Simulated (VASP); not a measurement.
# Al9H in VASP: relaxation of the atoms with PBE

Aim: the relaxation of the atoms of Al9H with PBE.

Program: VASP 6.6.1. These are calculated values, not measurements. Logs are shortened: lines on timing, memory, paths and dates and some standing lists are left out, and cuts for length are marked.

## (1) The cell of the first run

The cell holds a slab with vacuum, 10 atoms: a = 2.854 Å, b = 2.854 Å, c = 34.261 Å, α = 90.00°, β = 90.00°, γ = 120.00°.

## (2) Relaxation of the atoms, PBE

The input, INCAR:

```
SYSTEM = Al9H
ALGO     = Normal         ! electronic algorithm
DIPOL    = 0.5 0.5 0.421
EDIFF    = 1E-6           ! SCF threshold, eV
EDIFFG   = -0.025         ! ionic threshold
ENCUT    = 520            ! plane-wave cutoff, eV
GGA      = PE             ! functional
IBRION   = 2              ! ionic algorithm
IDIPOL   = 3            
ISIF     = 2              ! what is computed and relaxed
ISMEAR   = 0              ! smearing method
LASPH    = .TRUE.         ! aspherical terms in the spheres
LCHARG   = .FALSE.        ! write CHGCAR
LDIPOL   = .TRUE.       
LREAL    = .FALSE.        ! projectors in reciprocal space
LWAVE    = .FALSE.        ! write WAVECAR
NELM     = 60             ! most SCF steps
NSW      = 50             ! ionic steps
PREC     = Accurate       ! precision mode
SIGMA    = 0.1            ! smearing width, eV
```

The input, KPOINTS:

```
k-points
0
G
  9 9 1
  0 0 0
```

The input, POSCAR:

```
Al9H
1.0
    2.8535431556      0.0000000000      0.0000000000
   -1.4267715778      2.4712408635      0.0000000000
    0.0000000000      0.0000000000     34.2605580981
Al H
9 1
Selective dynamics
Direct
    0.3333333333      0.6666666667      0.1167523304  F F F
    0.0000000000      0.0000000000      0.1852090274  F F F
    0.6666666667      0.3333333333      0.2536657244  F F F
    0.0000000000      0.0000000000      0.3221224214  F F F
    0.3333333333      0.6666666667      0.3899858430  F F F
    0.0000000000      0.0000000000      0.4578168584  F F F
    0.6666666667      0.3333333333      0.5268325047  F F F
    0.0000000000      0.0000000000      0.5950901730  F F F
    0.3333333333      0.6666666667      0.6643370500  T T T
    1.1666666667      0.8333333333      0.7001762908  F F T
```

Potentials or basis: VASP PAW PBE potentials, release 64 (Al, H).

Launch:

```sh
> cat potpaw_PBE.64/Al/POTCAR potpaw_PBE.64/H/POTCAR > POTCAR
> mpirun -np 1 vasp_std > vasp.out
```

OUTCAR:

```text
SYSTEM = Al9H
   EDIFF = 1E-6
   EDIFFG = -0.025
   ENCUT = 520
   GGA = PE
   IBRION = 2
   ISIF = 2
   ISMEAR = 0
   LASPH = .TRUE.
   LREAL = .FALSE.
   NELM = 60
   NSW = 50
   PREC = Accurate

 ion  position               nearest neighbor table
   1  0.333  0.667  0.117-   2 2.87   2 2.87   2 2.87
   2  0.000  0.000  0.185-   1 2.87   3 2.87   1 2.87   3 2.87   3 2.87   1 2.87
   3  0.667  0.333  0.254-   2 2.87   4 2.87   2 2.87   4 2.87   2 2.87   4 2.87
   4  0.000  0.000  0.322-   5 2.85   5 2.85   5 2.85   3 2.87   3 2.87   3 2.87
   5  0.333  0.667  0.390-   6 2.85   6 2.85   6 2.85   4 2.85   4 2.85   4 2.85
   6  0.000  0.000  0.458-   5 2.85   5 2.85   5 2.85   7 2.88   7 2.88   7 2.88
   7  0.667  0.333  0.527-   8 2.86   8 2.86   8 2.86   6 2.88   6 2.88   6 2.88
   8  0.000  0.000  0.595-   7 2.86   7 2.86   7 2.86   9 2.89   9 2.89   9 2.89
   9  0.333  0.667  0.664-  10 1.48   8 2.89   8 2.89   8 2.89
  10  0.167  0.833  0.700-   9 1.48

  LATTYP: Found a hexagonal cell.
 ALAT       =     2.8535431556
 C/A-ratio  =    12.0063220459

  Lattice vectors:

 A1 = (   2.8535431556,   0.0000000000,   0.0000000000)
 A2 = (  -1.4267715778,   2.4712408635,   0.0000000000)
 A3 = (   0.0000000000,   0.0000000000,  34.2605580981)

Analysis of symmetry for initial positions (statically):
=====================================================================
 Subroutine PRICEL returns:
 Original cell was already a primitive cell.

 Routine SETGRP: Setting up the symmetry group for a
 hexagonal supercell.

 Subroutine GETGRP returns: Found  2 space group operations
 (whereof  2 operations were pure point group operations)
 out of a pool of 24 trial point group operations.

The static configuration has the point symmetry C_1h.

Analysis of symmetry for dynamics (positions and initial velocities):
=====================================================================
 Subroutine PRICEL returns:
 Original cell was already a primitive cell.

 Routine SETGRP: Setting up the symmetry group for a
 hexagonal supercell.

 Subroutine GETGRP returns: Found  2 space group operations
 (whereof  2 operations were pure point group operations)
 out of a pool of 24 trial point group operations.

The dynamic configuration has the point symmetry C_1h.

Analysis of constrained symmetry for selective dynamics:
=====================================================================
 Subroutine PRICEL returns:
 Original cell was already a primitive cell.

 Routine SETGRP: Setting up the symmetry group for a
 hexagonal supercell.

 Subroutine GETGRP returns: Found  2 space group operations
 (whereof  2 operations were pure point group operations)
 out of a pool of 24 trial point group operations.

The constrained configuration has the point symmetry C_1h.

 Subroutine INISYM returns: Found  2 space group operations
 (whereof  2 operations are pure point group operations),
 and found     1 'primitive' translations

----------------------------------------------------------------------------------------

                                     Primitive cell

  volume of cell :     241.5983

  direct lattice vectors                    reciprocal lattice vectors
     2.853543156  0.000000000  0.000000000     0.350441520  0.202327506  0.000000000
    -1.426771578  2.471240863  0.000000000     0.000000000  0.404655011  0.000000000
     0.000000000  0.000000000 34.260558098     0.000000000  0.000000000  0.029188083

  length of vectors
     2.853543156  2.853543156 34.260558098     0.404655011  0.404655011  0.029188083

  position of ions in fractional coordinates (direct lattice)
     0.333333333  0.666666667  0.116752330
     0.000000000  0.000000000  0.185209027
     0.666666667  0.333333333  0.253665724
     0.000000000  0.000000000  0.322122421
     0.333333333  0.666666667  0.389985843
     0.000000000  0.000000000  0.457816858
[... 75 lines left out ...]
   ions per type =               9   1
   NGX,Y,Z   is equivalent  to a cutoff of  13.98, 13.98, 12.42 a.u.
   NGXF,Y,Z  is equivalent  to a cutoff of  27.96, 27.96, 24.84 a.u.
 SYSTEM =  Al9H
   PREC   = accura    normal or accurate (medium, high low for compatibility)
   ISTART =      0    job   : 0-new  1-cont  2-samecut
   ICHARG =      2    charge: 1-file 2-atom 10-const
   ISPIN  =      1    spin polarized calculation?
   LNONCOLLINEAR =      F non collinear calculations
   LSORBIT =      F    spin-orbit coupling
   LASPH  =      T    aspherical Exc in radial PAW
   ENCUT  =  520.0 eV  38.22 Ry    6.18 a.u.   5.31  5.31 63.70*2*pi/ulx,y,z
   NELM   =     60;   NELMIN=  2; NELMDL= -5     # of ELM steps
   EDIFF  = 0.1E-05   stopping-criterion for ELM
   LREAL  =      F    real-space projection
   EDIFFG = -.3E-01   stopping-criterion for IOM
   NSW    =     50    number of steps for IOM
   IBRION =      2    ionic relax: 0-MD 1-quasi-New 2-CG
   NFREE  =      1    steps in history (QN), initial steepest desc. (CG)
   ISIF   =      2    stress and relaxation
   ISYM   =      2    0-nonsym 1-usesym 2-fastsym
   POTIM  = 0.5000    time-step for ionic-motion
   TEBEG  =    0.0;   TEEND  =   0.0 temperature during run
   PSTRESS=    0.0 pullay stress
   NELECT =      28.0000    total number of electrons
   NUPDOWN=      -1.0000    fix difference up-down
   EMIN   =  10.00;   EMAX   =-10.00  energy-range for DOS
   EFERMI =   0.00;   METHOD = LEGACY
   ISMEAR =     0;   SIGMA  =   0.10  broadening in eV -4-tet -1-fermi 0-gaus
   EFERMI_NEDOS =   21; number of points for ismear=-14 and -15
   IALGO  =     38    algorithm
   IMIX   =      4    mixing-type and parameters
     AMIX     =   0.40;   BMIX     =  1.00
     AMIX_MAG =   1.60;   BMIX_MAG =  1.00
  volume/ion in A,a.u.               =      24.16       163.04
  Fermi-wavevector in a.u.,A,eV,Ry     =   0.798171  1.508325  8.667968  0.637078
  Thomas-Fermi vector in A             =   1.905031
   LORBIT       =      0    0 simple, 1 ext, 2 COOP (PROOUT), +10 PAW based schemes
   GGA     = PE    functional components
   LHFCALC =     F    Hartree Fock is set to
   AEXX    =    0.0000 exact exchange contribution
   IVDW    =     0    specifies the selected vdW correction
   LEPSILON=     F    determine dielectric tensor
   LRPA    =     F    only Hartree local field effects (RPA)
 conjugate gradient relaxation of ions
 non-spin polarized calculation
 Gauss-broadening in eV      SIGMA  =   0.10
  energy-cutoff  :      520.00
  volume of cell :      241.60
 maximum number of plane-waves:      6547
 NGX is ok and might be reduce to    24
   NGX = 11   NGY = 11   NGZ =127

--------------------------------------- Ionic step        1  -------------------------------------------

 number of electron      28.0000001 magnetization

 Free energy of the ion-electron system (eV)
  ---------------------------------------------------
  ext. energy  EPLUGINS =         0.00000000
  ---------------------------------------------------
  free energy    TOTEN  =       -35.64059718 eV

  energy without entropy =      -35.61193020  energy(sigma->0) =      -35.62626369

------------------------ aborting loop because EDIFF is reached ----------------------------------------

  FORCE on cell =-STRESS in cart. coord.  units (eV):
  Direction    XX          YY          ZZ          XY          YZ          ZX
  --------------------------------------------------------------------------------------
  -------------------------------------------------------------------------------------
  Total        0.4382687      0.1962174      1.7470640     -0.2096226      0.5835261     -1.0106967
  in kB        2.9064117      1.3012303     11.5857841     -1.3901278      3.8696963     -6.7025104
  external PRESSURE =       5.2644754 kB  Pullay stress =       0.0000000 kB
[... 113 lines left out ...]
  FREE ENERGIE OF THE ION-ELECTRON SYSTEM (eV)
  ---------------------------------------------------
  free  energy   TOTEN  =       -35.8240429620 eV

  energy  without entropy=      -35.7973885214  energy(sigma->0) =      -35.81071574

 dipolmoment           0.000000      0.000000      0.006376 electrons x Angstroem

[... ionic steps 4 to 21 ...]

--------------------------------------- Ionic step       22  -------------------------------------------

 number of electron      28.0000001 magnetization

------------------------ aborting loop because EDIFF is reached ----------------------------------------

 vacuum level on the upper side and lower side of the slab       (xc-potential included)        -0.356        -0.303

  FORCE on cell =-STRESS in cart. coord.  units (eV):
  Direction    XX          YY          ZZ          XY          YZ          ZX
  --------------------------------------------------------------------------------------
  -------------------------------------------------------------------------------------
  Total       -0.3855703     -0.1966510     -0.3352604      0.1636089     -0.0331670      0.0574470
  in kB       -2.5569378     -1.3041059     -2.2233040      1.0849842     -0.2199496      0.3809638
  external PRESSURE =      -2.0281159 kB  Pullay stress =       0.0000000 kB
[... 75 lines left out ...]
--------------------------------------- Ionic step       24  -------------------------------------------

 number of electron      28.0000000 magnetization

 dipolmoment           0.000000      0.000000     -0.007963 electrons x Angstroem

 Free energy of the ion-electron system (eV)
  ---------------------------------------------------
  ext. energy  EPLUGINS =         0.00000000
  ---------------------------------------------------
  free energy    TOTEN  =       -35.86831638 eV

  energy without entropy =      -35.84355814  energy(sigma->0) =      -35.85593726

 E-fermi :   3.6225     XC(G=0):  -6.8850

 val. band max:        3.6006723130   @ k =   0.0000   0.0000   0.0000
 cond. band min:       3.6225197753   @ k =   0.3333   0.2222   0.0000
 fundamental gap:      0.0218474624
 Fermi energy:         3.6224961052

 k-point     1 :       0.0000    0.0000    0.0000
  band No.  band energies     occupation
      1      -7.6412      2.00000
      2      -7.4636      2.00000
      3      -7.1231      2.00000
      4      -6.6598      2.00000
      5      -6.0375      2.00000
      6      -5.2626      2.00000
[... 541 lines left out ...]
     19       4.0573      0.00000
     20       4.2593      0.00000

 [... further k-points ...]

------------------------ aborting loop because EDIFF is reached ----------------------------------------

 vacuum level on the upper side and lower side of the slab       (xc-potential included)        -0.105         0.095

  FORCE on cell =-STRESS in cart. coord.  units (eV):
  Direction    XX          YY          ZZ          XY          YZ          ZX
  --------------------------------------------------------------------------------------
  -------------------------------------------------------------------------------------
  Total       -0.3200816     -0.2004527     -0.2423800      0.1036017     -0.1113314      0.1928317
  in kB       -2.1226448     -1.3293167     -1.6073608      0.6870423     -0.7383026      1.2787775
  external PRESSURE =      -1.6864407 kB  Pullay stress =       0.0000000 kB
[... 25 lines left out ...]
  FREE ENERGIE OF THE ION-ELECTRON SYSTEM (eV)
  ---------------------------------------------------
  free  energy   TOTEN  =       -35.8683163763 eV

  energy  without entropy=      -35.8435581351  energy(sigma->0) =      -35.85593726

 reached required accuracy - stopping structural energy minimisation

 vacuum level on the upper side and lower side of the slab         7.336         7.540
```

It took 34 min on 1 thread of Intel Xeon Platinum 8488C (Sapphire Rapids), shared host; peak memory 0.45 GiB.

What came out:

| Property | Result |
| --- | --- |
| Free energy | -35.8683 eV |
| Energy gained by relaxing | 22.8 meV/atom |
| Ionic steps | 24 |

Step by step:
| step | energy change (eV) | largest force on free atoms (eV/Å) | pressure (GPa) |
| --- | --- | --- | --- |
| 1 | 0.0000 | 2.5195 | 0.53 |
| 2 | -0.1762 | 0.3736 | -0.14 |
| 3 | -0.1834 | 0.0421 | -0.06 |
| 4 | -0.1834 | 0.0498 | -0.06 |
| 5 | -0.1836 | 0.0316 | -0.06 |
| 6 | -0.1837 | 0.0715 | -0.05 |
| 7 | -0.1837 | 0.0704 | -0.04 |
| 8 | -0.1840 | 0.0671 | -0.04 |
| 9 | -0.1844 | 0.0618 | -0.04 |
| 10 | -0.1851 | 0.0489 | -0.02 |
| 11 | -0.1860 | 0.0311 | 0.00 |
| 12 | -0.1860 | 0.0973 | 0.04 |
| 13 | -0.1864 | 0.0522 | 0.02 |
| 14 | -0.1867 | 0.0566 | 0.03 |
| 15 | -0.1867 | 0.0664 | 0.03 |
| 16 | -0.1869 | 0.0634 | 0.02 |
| 17 | -0.1874 | 0.0536 | 0.01 |
| 18 | -0.1886 | 0.0402 | -0.02 |
| 19 | -0.1920 | 0.0697 | -0.08 |
| 20 | -0.2058 | 0.1630 | -0.17 |
| 21 | -0.2220 | 0.1649 | -0.11 |
| 22 | -0.2218 | 0.1435 | -0.20 |
| 23 | -0.2276 | 0.0338 | -0.18 |
| 24 | -0.2277 | 0.0126 | -0.17 |

Final structure:
```
Al H
1.0
     2.85354    0.00000    0.00000
    -1.42677    2.47124    0.00000
     0.00000    0.00000   34.26056
Al H
9 1
Cartesian
  0.0000 1.6475 4.0000
  0.0000 0.0000 6.3454
  1.4268 0.8237 8.6907
  0.0000 0.0000 11.0361
  0.0000 1.6475 13.3611
  0.0000 0.0000 15.6851
  1.4268 0.8237 18.0496
  0.0000 0.0000 20.3881
  0.6666 1.2626 22.7368
  -0.7134 2.0594 23.7370
```

Caveat: the highest band isn't always empty, so the run may have too few bands.

A closer look at the VASP input:

There is a warning in the output of the VASP run above:

```
Your highest band is occupied at some k-points! Unless you are
performing a calculation for an insulator or semiconductor, without
unoccupied bands, you have included TOO FEW BANDS!! Please increase
the parameter NBANDS in file INCAR to ensure that the highest band
is unoccupied at all k-points. It is always recommended to include
a few unoccupied bands to accelerate the convergence of
molecular-dynamics runs (even for insulators or semiconductors),
since the presence of unoccupied bands improves wavefunction
prediction and helps to suppress 'band-crossings'.
```

With 20 bands the highest one wasn't always empty. A run without an empty band can't tell whether further states should be occupied, and if they should, its results are off.

So the calculation was run again with this line in the INCAR, all else as before:

```
NBANDS = 28
```

The warning no longer appears.

|  | first run | second run |
| --- | --- | --- |
| energy per atom, σ → 0 (eV) | -3.5856 | -3.5856 |
| pressure (GPa) | -0.17 | -0.22 |

Here the changes are small in absolute terms, which could only be known by checking.

Both runs used VASP 6.6.1, the later one in a build with local bug fixes. The second took 73 min on one core of an Intel Xeon Platinum 8375C, on a shared host.
